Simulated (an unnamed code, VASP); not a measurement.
## AlRh (Al-Rh stack, (111) layers) in two plane-wave programs

Aim: how closely do two programs agree when they are given the same cell, functional and k mesh? Of the first pair: The structure shown is the start of the unnamed-code relaxation below; VASP solves that cell, so the two are compared at the walk's first step.

Calculated with the unnamed code; plane waves, with VASP 6.6.1 beside it; PBEsol.

## Step 1: The structure

The cell holds 2 atoms: 1 Al and 1 Rh. Cell: a = 2.687 Å, b = 2.687 Å, c = 28.188 Å, α = 90.0°, β = 90.0°, γ = 120.0°. It derives from AlRh. Vacuum lies along c. The height across the vacuum is the one that the program set for its solve, not the one typed.

Structure file:

```cif
data_structure
_symmetry_space_group_name_H-M 'P 1'
_symmetry_Int_Tables_number 1
_cell_length_a 2.6870
_cell_length_b 2.6870
_cell_length_c 28.1879
_cell_angle_alpha 90.000
_cell_angle_beta 90.000
_cell_angle_gamma 120.000
_cell_volume 176.25
loop_
_atom_site_label
_atom_site_type_symbol
_atom_site_fract_x
_atom_site_fract_y
_atom_site_fract_z
_atom_site_occupancy
Al1 Al 0.00000 0.00000 0.19512 1
Rh2 Rh 0.33333 0.66667 0.27295 1
```

## Step 2: unnamed code: relaxation, PBEsol

The unnamed code runs on its PAW soft_1 files.

The two programs are compared at the cell with which this relaxation starts, whose forces are those of its first step.

input.yaml reads:

```yaml
crystal:
  lattice:
    - [2.68701, 0.0, 0.0]
    - [-1.3435, 2.32702, 0.0]
    - [0.0, 0.0, 13.19393]
  atoms:
    - { symbol: Al, position: [0.0, 0.0, 0.41685833] }
    - { symbol: Rh, position: [0.33333333, 0.66666667, 0.58314167] }
  periodic: [true, true, false]
kpoints:
  mp_grid: { grid: [9, 9, 1] }
hamiltonian:
  xc: pbesol
  pseudopotentials: { kind: paw, paw: { folder: soft_1 }, xc_functional: pbe }
scf:
  occupations: { method: gaussian, width: 0.1 }
output:
  forces: true
  stress: true
  eigenvalues: true
relax:
  adjacent_minimum: "off"
  f_tol: 0.05
  max_steps: 80
  cell: { stress_2d_tol: 0.02 }
```

Launch:

```
$ dft run input.yaml --threads 4 --pin off --max-ram 12288MiB --backend cpu --events-out ev --progress --plain --runs-dir out
```

Some long numbers in the logs are rounded to 6 decimals here.

Log:

```text
Warning: crystal.periodic: the lattice vector that does not repeat stood 0.000° off the slab's normal, 13.194 Å along it as the deck builds it. The run solves the slab on a vector along the normal, 28.188 Å long, with every atom where it was (on the deck's vector they left 11.00 Å outside them, and the widest stretch free of ions among them is 2.19 Å). A fractional position that the run reports is one of the run's ce [...]
The last accepted step is kept in <dir> (removed where the run ends without a failure and the disk answers)
crystal.periodic: the lattice vector that does not repeat stood 0.000° off the slab's normal, 13.194 Å along it as the deck builds it. The run solves the slab on a vector along the normal, 28.188 Å long, with every atom where it was (on the deck's vector they left 11.00 Å outside them, and the widest stretch free of ions among them is 2.19 Å). A fractional position that the run reports is one of the run's cell, which [...]
Engine: dft, aarch64-unknown-linux-gnu
Pseudopotentials: kind: paw
Pseudopotential: Al, paw, valence charge 3, recommended cutoff 420 eV (normal), soft_1/Al.paw
Pseudopotential: Rh, paw, valence charge 17, recommended cutoff 420 eV (normal), soft_1/Rh.paw
Functional definition: PBEsol
  exchange = pbesol_x
  correlation = pbesol_c
Crystal: 2 atoms, lattice volume = 176.251 Å³
Basis set: ecut = 420 eV, 3497 PW (Γ), exchange–correlation on 36×36×384 points (8 copies of the dense FFT grid, shifted against one another)
Bands: 14, of which v1, the nominal top of the filled ones, is band 10 counted from 1 (9 counted from 0)
Symmetry: 6 space group operations
Space group: P3m1 (ITA 156), of the structure as read, at distance tolerance 5.6e-5 Å
k-points: 12 of 81 (time reversal used)
Non-local potential: Al, projectors of the file, l = 0: 2, l = 1: 2, l = 2: 1
Non-local potential: Rh, projectors of the file, l = 0: 3, l = 1: 2, l = 2: 2, l = 3: 1
PAW form: soft (Blöchl's): semilocal exchange-correlation on the pseudo side does not see the compensation charge
PAW frozen core: Al, regenerated for the run's functional, and the local potential with it (the file was generated under x = pbe(κ = 0.804, μ = 0.219515), c = pbe(β = 0.066725))
PAW frozen core: Rh, regenerated for the run's functional, and the local potential with it (the file was generated under x = pbe(κ = 0.804, μ = 0.219515), c = pbe(β = 0.066725))
PAW one-centre angular grid: Al, 110 points (default); XC on 64 Gauss nodes
PAW one-centre angular grid: Rh, 590 points (default); XC on 64 Gauss nodes
Initial density: superposition of atomic densities (neutral atoms: chi_scale 0, normalization atom)
Initial wavefunctions: pseudopotential atomic-orbital guess
Functional: x = pbesol(κ = 0.804, μ = 0.123457), c = pbesol(β = 0.046)
SCF iter   1: F=—  HF=-6863.529465 eV  |F-HF|=—  |Δ(HF+E_count)|=         —  Δρ=3.74e-2  dr2=4.95e0  ethr=3.10e-3  ⟨swp⟩=13.7  Hψ=1819  notcnv=0
[...]
iter 7 did not close the SCF: its close was put off until two iterations running show no level that it waits for move by more than its bar (scf_convergence_deferred on its scf_iter line)
SCF iter   7: F=-6862.793181 eV  HF=-6862.793181 eV  |F-HF|=7.96e-8  |Δ(HF+E_count)|=   2.17e-7  Δρ=4.94e-6  dr2=1.33e-7  ethr=1.00e-9  ⟨swp⟩=11.4  Hψ=1301  notcnv=0
iter 8 did not close the SCF: its close was put off until two iterations running show no level that it waits for move by more than its bar (scf_convergence_deferred on its scf_iter line)
SCF iter   8: F=-6862.793181 eV  HF=-6862.793181 eV  |F-HF|=2.93e-9  |Δ(HF+E_count)|=   2.19e-8  Δρ=1.28e-6  dr2=1.09e-8  ethr=6.63e-10  ⟨swp⟩=6.0  Hψ=744  notcnv=0
SCF iter   9: F=-6862.793181 eV  HF=-6862.793181 eV  |F-HF|=1.54e-10  |Δ(HF+E_count)|=   9.18e-9  Δρ=9.38e-7  dr2=3.26e-9  ethr=5.45e-11  ⟨swp⟩=5.1  Hψ=801  notcnv=0
SCF 4 converged in 9 iterations: F = -6862.793181 eV  dr2 = 3.26e-9
relax step   4: F+E_penalty+E_count = -6862.79318075 eV  Δ(F+E_penalty+E_count) = -5.312e-3 eV  max|allowed force component| = 3.627e-2 eV/Å  Δτ_max = 0.0088 Å  P = -0.066 N/m  Ω = 180.180 Å³  energy of the carried Pulay correction = -2.164e-4 eV  fix = [c, alpha, beta]  reactions: c -0.000 N/m  (9 SCF iters, dr2 threshold 2.00e-7 eV, accepted)
[...]
relax step   5: F+E_penalty+E_count = -6862.79326641 eV  Δ(F+E_penalty+E_count) = -8.566e-5 eV  max|allowed force component| = 2.898e-3 eV/Å  Δτ_max = 0.0031 Å  P = -0.000 N/m  Ω = 180.323 Å³  energy of the carried Pulay correction = -2.242e-4 eV  fix = [c, alpha, beta]  reactions: c -0.000 N/m  (8 SCF iters, dr2 threshold 7.24e-9 eV, accepted)
[...]
relax step   6: F+E_penalty+E_count = -6862.79350512 eV  Δ(F+E_penalty+E_count) = -2.387e-4 eV  max|allowed force component| = 2.781e-3 eV/Å  Δτ_max = 0.0000 Å  P = +0.003 N/m  Ω = 180.323 Å³  fix = [c, alpha, beta]  reactions: c +0.000 N/m  stress off target by 2.91e-3 N/m on what of the cell is left free  SCF on the basis re-selected at this cell (its energy is not comparable with the rows above)  (9 SCF iters)
basis re-selected at this cell: Δ(F+E_penalty+E_count) = -2.387e-4 eV, ΔP = +0.003 N/m vs the last step (what re-selecting the basis moved, of the pressure what is left beyond the Pulay correction that the steps carried, after the strain that the cell walked since its last selection, with what the two solves' SCF thresholds leave and, on support functions, any second-order correction that the steps lacked; it is no measure of the basis error at this ecutwfc). The dense FFT grid was sized anew with the basis: this SCF ran on 20×20×192 points, the steps before it on 18×18×192, so part of this shift can come from that change (see relax.cell in the input reference). [rest of the remark cut]
SCF converged after 9 iterations
Free energy (F): -6862.793505 eV
Harris-Foulkes:  -6862.793505 eV  (|F-HF|=2.97e-10)
Internal energy: -6862.779850 eV  (E = F + TS)
E sigma→0 (E₀):  -6862.786678 eV
Entropy (-TS):   -0.013655 eV (-6.827 meV/atom)
Fermi energy:    -4.810821 eV
--- Per-component energies (eV) ---
  E_band       = -564.498679
  E_kinetic    = 561.699203
  E_local      = -36579.320030  (includes V_loc(G=0)·N_el)
  E_nonlocal   = 312.389239
  E_hartree    = 17858.448858
  E_xc         = -237.480145
  E_vxc        = -281.204019  (∫ρ·V_xc dr)
  E_paw        = -3998.140998  (= ΣΔE_a)
  E_vpaw       = -294.960939  (= ΣTr[D̂ρ^β])
  E_aug_tail   = 0.000153  (compensation charges beyond the density's cutoff)
  E_ewald      = 15219.328530
  E_core_change = 0.295340  (= ΣΔE_core)
  E_smearing   = -0.013655  (= −TS)
  E_closure    = -0.000000  (closes the sum)
  Σ components = -6862.793505   (vs F -6862.793505, Δ=0.00e0)
--- Forces (eV/Å), atoms counted from 1 ---
  atom   1  Al     0.00000000    -0.00000000    -0.00278088
  atom   2  Rh    -0.00000000     0.00000000     0.00278042
  max |Σ_I F_I| component: 4.63e-7 eV/Å
--- 2D stress c σ (N/m, compression-positive) ---
        0.002910      -0.000000       0.000000
        0.000000       0.002910      -0.000000
        0.000000      -0.000000       0.000000
  P = ½ c Tr σ = 0.0029 N/m
--- Band table (eV; the first three rows and the last of 12) ---
  k-point 0: bands = [... 6 lower, -7.2544, -7.1387, -7.1387, -5.1597, -5.1597, -4.7895, -0.9163, 0.1020]
  k-point 1: bands = [... 6 lower, -7.3800, -7.0639, -6.8302, -6.0771, -5.2497, -3.8166, -0.5652, 0.4295]
  k-point 2: bands = [... 6 lower, -7.6622, -6.9241, -6.4814, -5.9979, -5.4529, -2.5921, 0.4043, 1.3793]
  k-point 11: bands = [... 6 lower, -7.6664, -7.1573, -7.1368, -4.0169, -3.6549, -2.3550, 1.6262, 2.2368]
--- Relaxed structure (5 steps of the walk, 5 accepted, 1 SCFs on fresh bases) ---
  F+E_penalty+E_count = -6862.79350512 eV   max|allowed force component| = 2.781e-3 eV/Å   (the final SCF, on the basis selected at the relaxed cell)
  cell:  # Å, volume = 180.3228 Å³
    - [2.717872, -2.9199062930906457e-6, 0]
    - [-1.358933, 2.353747, 0]
    - [0, 0, 28.187861]
  atoms:
    - { symbol: Al, position: [1.2128410435458101e-18, -1.2777660053556277e-17, 0.200028] }
    - { symbol: Rh, position: [0.333333, 0.666667, 0.268044] }
```

Run time: 9.5 s. Hardware: 4 threads of Arm Neoverse V1, shared host; peak memory 0.42 GiB.

## Step 3: VASP: single point, PBEsol, start cell, pair 1

The same cell, functional, mesh and smearing now go to VASP, with its own data sets.

Lines of VASP's logs that name or quote its potential files are left out.

INCAR reads:

```
SYSTEM = AlRh
PREC = Accurate
ENCUT = 400
EDIFF = 1E-06
NELM = 120
ISMEAR = 0
SIGMA = 0.1
LREAL = .FALSE.
ALGO = Normal
GGA = PS
NBANDS = 15
LASPH = .TRUE.
LORBIT = 11
LWAVE = .FALSE.
LCHARG = .FALSE.
ISIF = 2
LDIPOL = .TRUE.
IDIPOL = 3
DIPOL = 0.5 0.5 0.234
LVHAR = .TRUE.
GGA_COMPAT = .FALSE.
NELMDL = -8
KPAR = 2
```

POSCAR reads:

```
AlRh
1.0
    2.6870110000     -0.0000030000      0.0000000000
   -1.3435030000      2.3270210000      0.0000000000
    0.0000000000      0.0000000000     28.1878610000
Al Rh
1 1
Direct
    0.0000000000      0.0000000000      0.1951194523
    0.3333333858      0.6666665234      0.2729518923
```

KPOINTS reads:

```
Automatic mesh
0
Gamma
9 9 1
0 0 0
```

The projector-augmented-wave data sets are Al and Rh_pv (PBE family, release 64).

Launch:

```
$ mpirun -np 2 vasp_std
```

Log:

```text
[banner, memory and clock lines left out]
running    2 mpi-ranks, on    1 nodes
 distrk:  each k-point on    1 cores,    2 groups
 distr:  one band on    1 cores,    1 groups

 POSCAR found type information on POSCAR AlRh
 POSCAR found :  2 types and       2 ions
|                                                                             |
|               ----> ADVICE to this user running VASP <----                  |
|                                                                             |
|     You enforced a specific xc type in the INCAR file but a different       |
|     [... a line on the potential file left out ...]
|     I HOPE YOU KNOW WHAT YOU ARE DOING!                                     |
|                                                                             |

 LDA part: xc-table for (Slater+PW92), standard interpolation
 POSCAR, INCAR and KPOINTS ok, starting setup
 FFT: planning ... GRIDC
 FFT: planning ... GRID_SOFT
 FFT: planning ... GRID
 WAVECAR not read
 entering main loop
       N       E                     dE             d eps       ncg     rms          rms(c)
DAV:   1     0.657271191896E+02    0.65727E+02   -0.87524E+03   488   0.734E+02
DAV:   2    -0.102317323621E+02   -0.75959E+02   -0.73393E+02   458   0.193E+02
DAV:   3    -0.123995243121E+02   -0.21678E+01   -0.20351E+01   458   0.314E+01
DAV:   4    -0.124316205768E+02   -0.32096E-01   -0.32074E-01   565   0.423E+00
DAV:   5    -0.124319933542E+02   -0.37278E-03   -0.37274E-03   513   0.330E-01
DAV:   6    -0.124320172922E+02   -0.23938E-04   -0.23938E-04   569   0.615E-02
DAV:   7    -0.124320177044E+02   -0.41219E-06   -0.41206E-06   453   0.645E-03
DAV:   8    -0.124320177345E+02   -0.30145E-07   -0.30040E-07   393   0.153E-03    0.860E+00
DAV:   9    -0.123371369265E+02    0.94881E-01   -0.54974E+00   437   0.211E+01    0.521E+00
DAV:  10    -0.120874843266E+02    0.24965E+00   -0.81036E+00   451   0.167E+01    0.466E+00
DAV:  11    -0.115398973306E+02    0.54759E+00   -0.13655E+00   444   0.966E+00    0.848E-01
DAV:  12    -0.115360846276E+02    0.38127E-02   -0.51475E-02   411   0.140E+00    0.595E-01
DAV:  13    -0.115279006816E+02    0.81839E-02   -0.73350E-03   437   0.814E-01    0.274E-01
DAV:  14    -0.115253854088E+02    0.25153E-02   -0.23105E-03   437   0.388E-01    0.108E-01
[...]
DAV:  19    -0.115260330747E+02   -0.21672E-03   -0.14271E-05   409   0.216E-02    0.474E-03
DAV:  20    -0.115260972995E+02   -0.64225E-04   -0.14588E-05   409   0.127E-02    0.311E-03
DAV:  21    -0.115261375774E+02   -0.40278E-04   -0.33458E-06   375   0.803E-03    0.183E-03
DAV:  22    -0.115261846805E+02   -0.47103E-04   -0.25544E-06   375   0.515E-03    0.893E-04
DAV:  23    -0.115262140993E+02   -0.29419E-04   -0.17685E-06   361   0.349E-03    0.522E-04
DAV:  24    -0.115262226162E+02   -0.85170E-05   -0.24383E-07   327   0.139E-03    0.384E-04
DAV:  25    -0.115262278530E+02   -0.52368E-05   -0.19478E-07   327   0.140E-03    0.272E-04
DAV:  26    -0.115262284076E+02   -0.55461E-06   -0.12974E-08   348   0.535E-04
   1 F= -.11526228E+02 E0= -.11521380E+02  d E =-.969672E-02
```

From OUTCAR (step 3):

```text
ion  position               nearest neighbor table
   1  0.000  0.000  0.195-   2 2.69   2 2.69   2 2.69
   2  0.333  0.667  0.273-   1 2.69   1 2.69   1 2.69

  LATTYP: Found a hexagonal cell.
 ALAT       =     2.6870110000
 C/A-ratio  =    10.4904151862

 Subroutine GETGRP returns: Found  6 space group operations
 (whereof  6 operations were pure point group operations)

The static configuration has the point symmetry C_3v.

 Found     12 irreducible k-points:

   k-points           NKPTS =     12   k-points in BZ     NKDIM =     12   number of bands    NBANDS=     15

   dimension x,y,z NGX =    18 NGY =   18 NGZ =  192
   dimension x,y,z NGXF=    36 NGYF=   36 NGZF=  384

   ENCUT  =  400.0 eV  29.40 Ry    5.42 a.u.   4.38  4.38 45.97*2*pi/ulx,y,z

   NELECT =      18.0000    total number of electrons

 k-points in reciprocal lattice and weights: Automatic mesh
   0.00000000  0.00000000  0.00000000       0.012
   0.11111111  0.00000000  0.00000000       0.074
   0.22222222  0.00000000  0.00000000       0.074
   0.33333333  0.00000000  0.00000000       0.074
   0.44444444  0.00000000  0.00000000       0.074
   0.11111111  0.11111111  0.00000000       0.074
   0.22222222  0.11111111  0.00000000       0.148
   0.33333333  0.11111111  0.00000000       0.148
   0.44444444  0.11111111  0.00000000       0.074
   0.22222222  0.22222222  0.00000000       0.074
   0.33333333  0.22222222  0.00000000       0.148
   0.33333333  0.33333333  0.00000000       0.025

 dipolmoment           0.000000      0.000000      0.029837 electrons x Angstroem

 average (electrostatic) potential at core
       1 -82.4315       2 -84.2409

 E-fermi :  -2.4854

 k-point     1 :       0.0000    0.0000    0.0000
  band No.  band energies     occupation
    ...
      5      -7.8488      2.00000
      6      -5.2204      2.00000
      7      -4.6702      2.00000
      8      -4.6702      2.00000
      9      -2.5171      1.34593
     10      -2.4084      0.27570
     11      -2.4084      0.27570
     12       1.1023      0.00000
     13       2.1706      0.00000
     14       2.7255      0.00000
    ...

 k-point     2 :       0.1111    0.0000    0.0000
  band No.  band energies     occupation
    ...
      6      -5.0407      2.00000
      7      -4.8840      2.00000
      8      -4.3504      2.00000
      9      -3.4433      2.00000
     10      -2.4964      1.12306
     11      -1.4923      0.00000
     12       1.5049      0.00000
     13       2.5129      0.00000
     14       3.0519      0.00000
     15       3.2013      0.00000

 k-point     3 :       0.2222    0.0000    0.0000
  band No.  band energies     occupation
    ...
      6      -5.0881      2.00000
      7      -4.5835      2.00000
      8      -4.1174      2.00000
      9      -3.4727      2.00000
     10      -2.7103      1.99852
     11      -0.3972      0.00000
     12       2.5729      0.00000
     13       3.5207      0.00000
     14       3.9947      0.00000
     15       4.2343      0.00000

  Total       -1.2754076     -1.2754073     -2.4762668      0.0000001     -0.0000000      0.0000000
  in kB      -11.5938585    -11.5938557    -22.5100485      0.0000005     -0.0000000      0.0000000
  external PRESSURE =     -15.2325876 kB  Pullay stress =       0.0000000 kB

  energy-cutoff  :      400.00
  volume of cell :      176.25
      direct lattice vectors                 reciprocal lattice vectors
     2.687011000 -0.000003000  0.000000000     0.372160979  0.214866730  0.000000000
    -1.343503000  2.327021000  0.000000000     0.000000480  0.429734259  0.000000000
     0.000000000  0.000000000 28.187861000     0.000000000  0.000000000  0.035476264

 POSITION                                       TOTAL-FORCE (eV/Angst)
 -----------------------------------------------------------------------------------
      0.00000      0.00000      5.50000         0.000000     -0.000000      1.078784
      0.00000      1.55135      7.69393        -0.000000      0.000000     -1.078784
 -----------------------------------------------------------------------------------
    total drift:                               -0.000348      0.000349     -0.000484

  FREE ENERGIE OF THE ION-ELECTRON SYSTEM (eV)
  ---------------------------------------------------
  free  energy   TOTEN  =       -11.5262284076 eV

  energy  without entropy=      -11.5165316923  energy(sigma->0) =      -11.52138005

 vacuum level on the upper side and lower side of the slab         2.886         2.022

 total charge
# of ion       s       p       d       tot
------------------------------------------
    1        0.421   0.359   0.000   0.780
    2        0.403   6.212   7.133  13.747
--------------------------------------------------
tot          0.824   6.571   7.133  14.527

[... 3 further parts left out ...]
```

The run ends at a pressure of -1.52 GPa, with forces up to 1.1 eV/Å.

## Step 4: Comparison

Known differences besides the potentials themselves: the unnamed code cuts the interaction across the vacuum, VASP repeats the sheet with a dipole correction (LDIPOL); the data sets hold 20 valence electrons in the unnamed code (on its PAW soft_1 files) and 18 in VASP; the cutoff is 420 eV in the unnamed code and 400 eV in VASP; the unnamed code makes its cores anew for this functional, VASP keeps those of its PBE data sets. Total energies have different zeros and are not compared.

Forces (eV/Å; atoms numbered as in POSCAR):

```csv
atom,"unnamed code x, y, z","VASP x, y, z"
Al1,"0.000, 0.000, 1.089","0.000, 0.000, 1.079"
Rh2,"0.000, 0.000, -1.089","0.000, 0.000, -1.079"
```

The forces differ by 5.7 meV/Å r.m.s., which is 0.9 % of the r.m.s. force of 0.623 eV/Å (both taken over all components). Where the cell holds vacuum, a pressure given here is an average over it and none of the material.

## Step 5: unnamed code: relaxation, PBEsol

This run makes the geometry at which the two programs are then compared.

The structure compared here is the end of the unnamed-code relaxation.

This is the run of step 2 again, met here at its other cell.

(Continued in part 2 of 2.)

[Lines on the potential files, build, host, timing and source positions are cut from VASP's logs without a mark.]

[Logs are printed without paths, hosts, clocks, repeated set-up lines and the standing remarks that a program may print on its own settings, such as how far it seeks lower states.]

[Hosts, paths, dates, database ids (printed as entryN), source tags and the programs' standing remarks are cut or masked in the printed files.]
